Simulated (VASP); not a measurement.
# SnC3 (P-4m2) in VASP: G0W0 quasiparticle levels with PBE

Aim: the G0W0 quasiparticle levels of SnC3 with PBE.

All numbers are computed with VASP 6.6.1; they aren't measurements. Logs are shortened: lines on timing, memory, paths and dates and some standing lists are left out, and cuts for length are marked.

## 1. The cell of the first run

Symmetry: P-4m2, No. 115, tetragonal system. Conventional cell: a = 2.979 Å, b = 2.979 Å, c = 4.644 Å, α = 90.00°, β = 90.00°, γ = 90.00°. Within 2.3 Å of C (site symmetry 2mm) lie 2 C at 1.71 Å and 2 Sn at 2.11 Å. C (site symmetry -4m2) has 4 C at 1.71 Å within 2.3 Å. Sn (site symmetry -4m2) has 4 C at 2.11 Å within 2.8 Å.

## 2. G0W0 quasiparticle levels, PBE

POSCAR reads:

```
SnC3
1.0
    2.9788882431      0.0000000000      0.0000000000
    0.0000000000      2.9788882431      0.0000000000
    0.0000000000      0.0000000000      4.6435166754
C Sn
3 1
Direct
    0.5000000000      0.0000000000      0.8203632750
    0.5000000000      0.5000000000      0.0000000000
    0.0000000000      0.5000000000      0.1796367250
    0.0000000000      0.0000000000      0.5000000000
```

INCAR.step1 reads:

```
SYSTEM = SnC3
ALGO = Normal
EDIFF = 1E-8
ENCUT = 500
GGA = PE
ISMEAR = 0
LASPH = .True.
LCHARG = .False.
LREAL = .False.
LWAVE = .True.
NELM = 80
PREC = Accurate
SIGMA = 0.01
```

INCAR.step2 reads:

```
SYSTEM = SnC3
ALGO = Exact
EDIFF = 1E-8
ENCUT = 500
GGA = PE
ISMEAR = 0
ISTART = 1
LASPH = .True.
LCHARG = .False.
LOPTICS = .True.
LREAL = .False.
LWAVE = .True.
NBANDS = 67
NELM = 1
PREC = Accurate
SIGMA = 0.01
```

INCAR.step3 reads:

```
SYSTEM = SnC3
ALGO = EVGW0
EDIFF = 1E-8
ENCUT = 500
ENCUTGW = 150.0
GGA = PE
ISMEAR = 0
ISTART = 1
LASPH = .True.
LCHARG = .False.
LREAL = .False.
LWAVE = .False.
NBANDS = 67
NBANDSGW = 21
NELMGW = 1
NOMEGA = 96
OMEGAMAX = 20
PREC = Accurate
PRECFOCK = Fast
SIGMA = 0.01
```

KPOINTS reads:

```
k-points
0
Gamma
  6 6 4
  0 0 0
```

Potentials or basis: VASP PAW PBE potentials, release 64 (C_GW, Sn_d_GW).

The run is started by

```sh
$ cat potpaw_PBE.64/C_GW/POTCAR potpaw_PBE.64/Sn_d_GW/POTCAR > POTCAR
$ cp INCAR.step1 INCAR
$ mpirun -np 1 vasp_std > vasp.out
$ cp INCAR.step2 INCAR
$ mpirun -np 1 vasp_std > vasp.out
$ cp INCAR.step3 INCAR
$ mpirun -np 1 vasp_std > vasp.out
```

OUTCAR:

```text
SYSTEM = SnC3
   EDIFF = 1E-8
   ENCUT = 500
   ENCUTGW = 150.0
   GGA = PE
   ISMEAR = 0
   ISTART = 1
   LASPH = .True.
   LREAL = .False.
   NELMGW = 1
   PREC = Accurate
   PRECFOCK = Fast

 ion  position               nearest neighbor table
   1  0.500  0.000  0.820-   2 1.71   2 1.71   4 2.11   4 2.11
   2  0.500  0.500  0.000-   1 1.71   3 1.71   1 1.71   3 1.71
   3  0.000  0.500  0.180-   2 1.71   2 1.71   4 2.11   4 2.11
   4  0.000  0.000  0.500-   1 2.11   3 2.11   3 2.11   1 2.11

  LATTYP: Found a simple tetragonal cell.
 ALAT       =     2.9788882431
 C/A-ratio  =     1.5588086214

  Lattice vectors:

 A1 = (   2.9788882431,   0.0000000000,   0.0000000000)
 A2 = (   0.0000000000,   2.9788882431,   0.0000000000)
 A3 = (   0.0000000000,   0.0000000000,   4.6435166754)

Analysis of symmetry for initial positions (statically):
=====================================================================
 Subroutine PRICEL returns:
 Original cell was already a primitive cell.

 Routine SETGRP: Setting up the symmetry group for a
 simple tetragonal supercell.

 Subroutine GETGRP returns: Found  8 space group operations
 (whereof  8 operations were pure point group operations)
 out of a pool of 16 trial point group operations.

The static configuration has the point symmetry D_2d.

Analysis of symmetry for dynamics (positions and initial velocities):
=====================================================================
 Subroutine PRICEL returns:
 Original cell was already a primitive cell.

 Routine SETGRP: Setting up the symmetry group for a
 simple tetragonal supercell.

 Subroutine GETGRP returns: Found  8 space group operations
 (whereof  8 operations were pure point group operations)
 out of a pool of 16 trial point group operations.

The dynamic configuration has the point symmetry D_2d.

 Subroutine INISYM returns: Found  8 space group operations
 (whereof  8 operations are pure point group operations),
 and found     1 'primitive' translations

----------------------------------------------------------------------------------------

                                     Primitive cell

  volume of cell :      41.2055

  direct lattice vectors                    reciprocal lattice vectors
     2.978888243  0.000000000  0.000000000     0.335695709  0.000000000  0.000000000
     0.000000000  2.978888243  0.000000000     0.000000000  0.335695709  0.000000000
     0.000000000  0.000000000  4.643516675     0.000000000  0.000000000  0.215354024

  length of vectors
     2.978888243  2.978888243  4.643516675     0.335695709  0.335695709  0.215354024

  position of ions in fractional coordinates (direct lattice)
     0.500000000  0.000000000  0.820363275
     0.500000000  0.500000000  0.000000000
     0.000000000  0.500000000  0.179636725
     0.000000000  0.000000000  0.500000000

  ion indices of the primitive-cell ions
   primitive index   ion index
                 1           1
                 2           2
                 3           3
                 4           4

----------------------------------------------------------------------------------------

 KPOINTS: k-points

Automatic generation of k-mesh.
 Grid dimensions read from file:
 generate k-points for:    6    6    4

 Generating k-lattice:

  Cartesian coordinates                     Fractional coordinates (reciprocal lattice)
     0.055949285  0.000000000  0.000000000     0.166666667  0.000000000  0.000000000
     0.000000000  0.055949285  0.000000000     0.000000000  0.166666667  0.000000000
     0.000000000  0.000000000  0.053838506     0.000000000  0.000000000  0.250000000

  Length of vectors
     0.055949285  0.055949285  0.053838506

  Shift w.r.t. Gamma in fractional coordinates (k-lattice)
     0.000000000  0.000000000  0.000000000

 Subroutine IBZKPT returns following result:
 ===========================================

 Found     30 irreducible k-points:

 Following reciprocal coordinates:
            Coordinates               Weight
  0.000000  0.000000  0.000000      1.000000
  0.166667  0.000000  0.000000      4.000000
  0.333333  0.000000  0.000000      4.000000
  0.500000  0.000000  0.000000      2.000000
  0.166667  0.166667  0.000000      4.000000
  0.333333  0.166667  0.000000      8.000000
[... 16 lines left out ...]
  0.333333  0.000000  0.500000      4.000000
  0.500000  0.000000  0.500000      2.000000
 [... further k-points ...]
   k-points           NKPTS =     30   k-points in BZ     NKDIM =    144   number of bands    NBANDS=     67
   number of dos      NEDOS =    301   number of ions     NIONS =      4
   total plane-waves  NPLWV =  20736
   dimension x,y,z NGX =    24 NGY =   24 NGZ =   36
   dimension x,y,z NGXF=    48 NGYF=   48 NGZF=   72
   ions per type =               3   1
   NGX,Y,Z   is equivalent  to a cutoff of  13.39, 13.39, 12.89 a.u.
   NGXF,Y,Z  is equivalent  to a cutoff of  26.79, 26.79, 25.78 a.u.
 SYSTEM =  SnC3
   PREC   = accura    normal or accurate (medium, high low for compatibility)
   ISTART =      1    job   : 0-new  1-cont  2-samecut
   ICHARG =      0    charge: 1-file 2-atom 10-const
   ISPIN  =      1    spin polarized calculation?
   LNONCOLLINEAR =      F non collinear calculations
   LSORBIT =      F    spin-orbit coupling
   LASPH  =      T    aspherical Exc in radial PAW
   ENCUT  =  500.0 eV  36.75 Ry    6.06 a.u.   5.43  5.43  8.47*2*pi/ulx,y,z
   NELM   =     60;   NELMIN=  2; NELMDL=  0     # of ELM steps
   EDIFF  = 0.1E-07   stopping-criterion for ELM
   LREAL  =      F    real-space projection
   EDIFFG = 0.1E-06   stopping-criterion for IOM
   NSW    =      0    number of steps for IOM
   IBRION =     -1    ionic relax: 0-MD 1-quasi-New 2-CG
   NFREE  =      0    steps in history (QN), initial steepest desc. (CG)
   ISIF   =      0    stress and relaxation
   ISYM   =      3    0-nonsym 1-usesym 2-fastsym
   POTIM  = 0.5000    time-step for ionic-motion
   TEBEG  =    0.0;   TEEND  =   0.0 temperature during run
   PSTRESS=    0.0 pullay stress
   NELECT =      26.0000    total number of electrons
   NUPDOWN=      -1.0000    fix difference up-down
   EMIN   =  10.00;   EMAX   =-10.00  energy-range for DOS
   EFERMI =   0.00;   METHOD = LEGACY
   ISMEAR =     0;   SIGMA  =   0.01  broadening in eV -4-tet -1-fermi 0-gaus
   EFERMI_NEDOS =   21; number of points for ismear=-14 and -15
   IALGO  =     38    algorithm
   IMIX   =      4    mixing-type and parameters
     AMIX     =   0.40;   BMIX     =  1.00
     AMIX_MAG =   1.60;   BMIX_MAG =  1.00
  volume/ion in A,a.u.               =      10.30        69.52
  Fermi-wavevector in a.u.,A,eV,Ry     =   1.404152  2.653463 26.825831  1.971643
  Thomas-Fermi vector in A             =   2.526742
   LORBIT       =      0    0 simple, 1 ext, 2 COOP (PROOUT), +10 PAW based schemes
   GGA     = PE    functional components
   LHFCALC =     T    Hartree Fock is set to
   PRECFOCK=fast      Normal, Fast or Accurate (Low or Medium for compatibility)
   ENCUT4O =  -1.0   cutoff for four orbital integrals eV
   NKREDX  =     1    reduce k-point grid by
   NKREDY  =     1    reduce k-point grid by
   NKREDZ  =     1    reduce k-point grid by
   AEXX    =    1.0000 exact exchange contribution
   HFSCREEN=    0.0000 screening length (either q_TF or 0.3 A-1)
   HFSCREENC=   0.0000 screening length for correlation (either q_TF or 0.3 A-1)
   ENCUTFOCK=  -1.0 apply spherical cutoff to Coloumb kernel
   IVDW    =     0    specifies the selected vdW correction
   LEPSILON=     F    determine dielectric tensor
   LRPA    =     F    only Hartree local field effects (RPA)
   LRPAFORCE           =     F    calculate RPA forces
   ENCUTGW             = 150.0    cutoff for response function in eV
   ENCUTGWSOFT         = 120.0    soft cutoff for Coulomb kernel in GW response function in eV
   ENCUTLF             =  -1.0    cutoff for local field effects
   NELMGW              =     1    number of iterations in solving QP/BSE equation
   NELMHF              =     1    number of iterations in the inner HF iteration
   NKREDLFX            =     1    NKREDLFY  =   1   NKREDLFZ  =   1
 non-spin polarized calculation
 Gauss-broadening in eV      SIGMA  =   0.01
  energy-cutoff  :      500.00
  volume of cell :       41.21
 maximum number of plane-waves:      1065
 NGX is ok and might be reduce to    24
  NGX = 12; NGY = 12; NGZ = 18
   NGX = 11   NGY = 11   NGZ = 17
 maximum number of plane-waves:       184

 QP shifts <psi_nk| G(iteration)W_0 |psi_nk>: iteration 1
 for sc-GW calculations column KS-energies equals QP-energies in previous step
 and V_xc(KS)=  KS-energies - (<T + V_ion + V_H > + <T+V_H+V_ion>^1  + <V_x>^1)

 k-point   1 :       0.0000    0.0000    0.0000
  band No.  KS-energies  QP-energies   sigma(KS)   V_xc(KS)     V^pw_x(r,r')   Z            occupation Imag(sigma)

      1     -13.9874     -16.6538     -20.7784     -17.2681     -26.9082       0.7596       2.0000       0.2683
      2     -13.4403     -16.0921     -20.8454     -17.3735     -26.9328       0.7638       2.0000       0.2118
      3     -13.3346     -16.0329     -21.1176     -17.5996     -27.0689       0.7670       2.0000       0.1727
      4     -13.3311     -16.0191     -21.0636     -17.5715     -27.1825       0.7698       2.0000       0.2734
      5     -13.3311     -16.0191     -21.0636     -17.5715     -27.1825       0.7698       2.0000       0.2734
      6      -9.3760      -9.9757     -14.4462     -13.5824     -22.7273       0.6942       2.0000       1.2823
[... 13 lines left out ...]
     20      19.8778      20.9410     -12.3927     -13.8331      -5.6041       0.7382       0.0000      -0.4576
     21      19.8778      20.9410     -12.3927     -13.8331      -5.6041       0.7382       0.0000      -0.4576

 k-point   2 :       0.1667    0.0000    0.0000
  band No.  KS-energies  QP-energies   sigma(KS)   V_xc(KS)     V^pw_x(r,r')   Z            occupation Imag(sigma)

      1     -13.9082     -16.5768     -20.8111     -17.3037     -26.9346       0.7608       2.0000       0.2662
      2     -13.4112     -16.0764     -20.9554     -17.4822     -27.0896       0.7674       2.0000       0.2747
      3     -13.3945     -16.0470     -20.9078     -17.4389     -27.0171       0.7646       2.0000       0.2294
      4     -13.3720     -16.0646     -21.0887     -17.5726     -27.0472       0.7658       2.0000       0.1766
      5     -13.3257     -16.0156     -21.0674     -17.5758     -27.1854       0.7704       2.0000       0.2721
      6      -8.9979      -9.5892     -14.5072     -13.6498     -22.6683       0.6896       2.0000       1.2292
[... 13 lines left out ...]
     20      19.0383      20.0568     -12.3991     -13.7761      -5.6947       0.7396       0.0000      -0.3872
     21      19.4777      20.5067     -12.0039     -13.3669      -5.6076       0.7549       0.0000      -0.4026

 k-point   3 :       0.3333    0.0000    0.0000
  band No.  KS-energies  QP-energies   sigma(KS)   V_xc(KS)     V^pw_x(r,r')   Z            occupation Imag(sigma)

      1     -13.7766     -16.4477     -20.8514     -17.3478     -26.9595       0.7624       2.0000       0.2591
      2     -13.5548     -16.1742     -20.8435     -17.4135     -27.0693       0.7637       2.0000       0.3108
      3     -13.4456     -16.1304     -21.0317     -17.5202     -27.0032       0.7646       2.0000       0.1831
      4     -13.3151     -16.0058     -21.0743     -17.5840     -27.1916       0.7709       2.0000       0.2696
      5     -13.2861     -15.9383     -20.9593     -17.4944     -27.0518       0.7654       2.0000       0.2233
      6      -7.9251      -8.5024     -14.7018     -13.8776     -22.5419       0.7004       2.0000       1.0971
[... 13 lines left out ...]
     20      18.8579      19.9404     -12.9252     -14.3840      -6.2842       0.7420       0.0000      -0.3719
     21      19.1312      20.1357     -11.5044     -12.7989      -5.6542       0.7760       0.0000      -0.3470
[... 479 lines left out ...]
      1     -13.7791     -16.4440     -20.8405     -17.3440     -26.9589       0.7622       2.0000       0.2637
      2     -13.5762     -16.1779     -20.7934     -17.3788     -27.0399       0.7619       2.0000       0.3156
      3     -13.4451     -16.1318     -21.0321     -17.5208     -27.0031       0.7651       2.0000       0.1831
      4     -13.3177     -16.0066     -21.0706     -17.5811     -27.1872       0.7706       2.0000       0.2713
      5     -13.2671     -15.9297     -20.9974     -17.5225     -27.0710       0.7662       2.0000       0.2133
      6      -7.3033      -7.8613     -15.1081     -14.3105     -22.8578       0.6996       2.0000       1.0091
[... 13 lines left out ...]
     20      18.0589      19.0525     -12.7281     -14.0759      -6.1368       0.7372       0.0000      -0.3367
     21      18.2352      19.2239     -11.5342     -12.7988      -6.0675       0.7818       0.0000      -0.2336

 k-point  24 :       0.5000    0.0000    0.5000
  band No.  KS-energies  QP-energies   sigma(KS)   V_xc(KS)     V^pw_x(r,r')   Z            occupation Imag(sigma)

      1     -13.7196     -16.4012     -20.8709     -17.3608     -26.9554       0.7640       2.0000       0.2512
      2     -13.6593     -16.2196     -20.7007     -17.3243     -27.0085       0.7583       2.0000       0.3322
      3     -13.4814     -16.1616     -21.0030     -17.4954     -26.9793       0.7641       2.0000       0.1858
      4     -13.3119     -16.0035     -21.0755     -17.5858     -27.1898       0.7713       2.0000       0.2709
      5     -13.1968     -15.8593     -21.0420     -17.5744     -27.1212       0.7678       2.0000       0.2207
      6      -6.4070      -6.9588     -15.4463     -14.6640     -22.9169       0.7052       2.0000       0.8794
[... 13 lines left out ...]
     20      18.3946      19.1965     -11.6308     -12.6697      -5.8316       0.7719       0.0000      -0.3329
     21      18.7545      19.2795      -9.8700     -10.5494      -3.8371       0.7729       0.0000      -0.3101

 [... further k-points ...]
```

Run time: 22 min. Hardware: 1 thread of Intel Xeon Platinum 8259CL at 2.50GHz (Skylake/Cascade Lake), shared host; peak memory 0.8 GiB.

What came out:

* Quasiparticle gap: 0.79 eV
* Least direct quasiparticle gap: 1.22 eV
* Band gap of the starting levels on the mesh: 0.34 eV
* Least direct gap of the starting levels on the mesh: 0.61 eV

Caveat: screening cutoff and mesh are small and nothing is extrapolated, so the quasiparticle values aren't converged; spin-orbit coupling is left out, which moves the levels of the heavy elements.

A closer look at the VASP input:

There is a warning in the output of the VASP run above:

```
Automatic setting of frequency mesh for GW failed. Frequency mesh
properly not suitable for determining QP energies. Consider
increasing number of kpoints.
```

The frequency grid, with NOMEGA = 96 and OMEGAMAX = 20, is too coarse for a Kohn–Sham gap of 0.34 eV. The warning speaks of k-points, but it appears when OMEGAMAX/NOMEGA is more than about half the Kohn–Sham gap, and a denser frequency grid ends it on the same k mesh.

The run was repeated with this line in the INCAR, all else as before:

```
NOMEGA = 192
```

The warning no longer appears. A third run, with NOMEGA = 288, tests whether that is enough.

|  | first run | second run | third run |
| --- | --- | --- | --- |
| quasiparticle gap (eV) | 0.79 | 0.77 | 0.76 |
| least direct quasiparticle gap (eV) | 1.22 | 1.19 | 1.19 |

Here the coarse grid did little harm: the three values of the gap lie within 0.03 eV, and those of the direct gap within 0.03 eV. That could only be known by checking. The k mesh, the bands and the response cutoff are unchanged, so this says nothing about their convergence.

All runs used VASP 6.6.1, the later ones in a build with local bug fixes that don't change this comparison. The second took 21 min on one core of an Intel Xeon Platinum 8375C, on a shared host.
